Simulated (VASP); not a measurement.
Wanted: the native input for a VASP 6.6.1 run.

* Task: single point
* Functional: PBE
* Potentials or basis: VASP PAW PBE potentials, release 64 (Mg_sv, B)
* Cutoff: 600 eV
* k mesh: 15 × 15 × 12
* Occupations: gaussian, width 0.1 eV
* Spin: no spin polarisation
* Dipole correction: no
* Further INCAR settings: ALGO = Normal; EDIFF = 1e-06; NBANDS = 15

The structure of MgB2 lies in POSCAR:

```
MgB2
1.0
    3.1649498627      0.0000000000      0.0000000000
   -1.5824749313      2.7409269828      0.0000000000
    0.0000000000      0.0000000000      3.4682571166
Mg B
1 2
Direct
    0.0000000000      0.0000000000      0.0000000000
    0.6666666667      0.3333333333      0.5000000000
    0.3333333333      0.6666666667      0.5000000000
```

This cell differs from its parent crystal: biaxial strain in the a-b plane: +3.0 %.

These files were run (other wordings do the same):

INCAR

```
  PREC = Accurate
  ENCUT = 600
  EDIFF = 1E-6
  ISMEAR = 0
  SIGMA = 0.1
  LREAL = False
  LASPH = True
  NELM = 120
  ALGO = Normal
  ISIF = 2
  LWAVE = False
  LCHARG = False
  GGA = PE
  NBANDS = 15
  GGA_COMPAT = False
```

KPOINTS

```
Automatic mesh
0
Gamma
  15 15 12
```

Potentials or basis: VASP PAW PBE potentials, release 64 (Mg_sv, B).

Run with:

```bash
$ cat potpaw_PBE.64/Mg_sv/POTCAR potpaw_PBE.64/B/POTCAR > POTCAR
$ mpirun -np 1 vasp_std > vasp.out
```

Results of the run:

```json
{
 "Pressure": "-7.5 GPa",
 "Band gap on the k mesh": "zero (band 8 reaches 6.81 eV, above the bottom of band 9 at 2.83 eV)"
}
```

Caveat: the cell differs from its parent crystal (biaxial strain in the a-b plane: +3.0 %); the cutoff is under 1.25 times the usual one of these potentials, so pressure, stress and relaxed cells hold a basis-set (Pulay) error.

It took 37 s on 1 thread of Intel(R) Xeon(R) 6975P-C (Granite Rapids), with other jobs on the host, peak memory 0.22 GiB.

A second look at the settings:

A setting needs another look in the VASP run above. ENCUT = 600 eV leaves little margin over the default cutoff (ENMAX) of the Mg_sv potential. An incomplete basis shows most in the stress, where it acts as a false pressure (Pulay stress), and so also in a relaxed cell. The usual choice for stresses is about 1.3 times the largest ENMAX.

So the calculation was run again with this line in the INCAR, and nothing else changed:

```
ENCUT = 650
```

|  | first run | second run |
| --- | --- | --- |
| pressure (GPa) | -7.52 | -7.69 |

Here the values hardly move, which could only be known by checking.

Both runs used VASP 6.6.1, the later one in a build with local bug fixes that don't change this comparison. The second took 40 s on one core of an Intel Xeon 6975P-C, on a shared host.
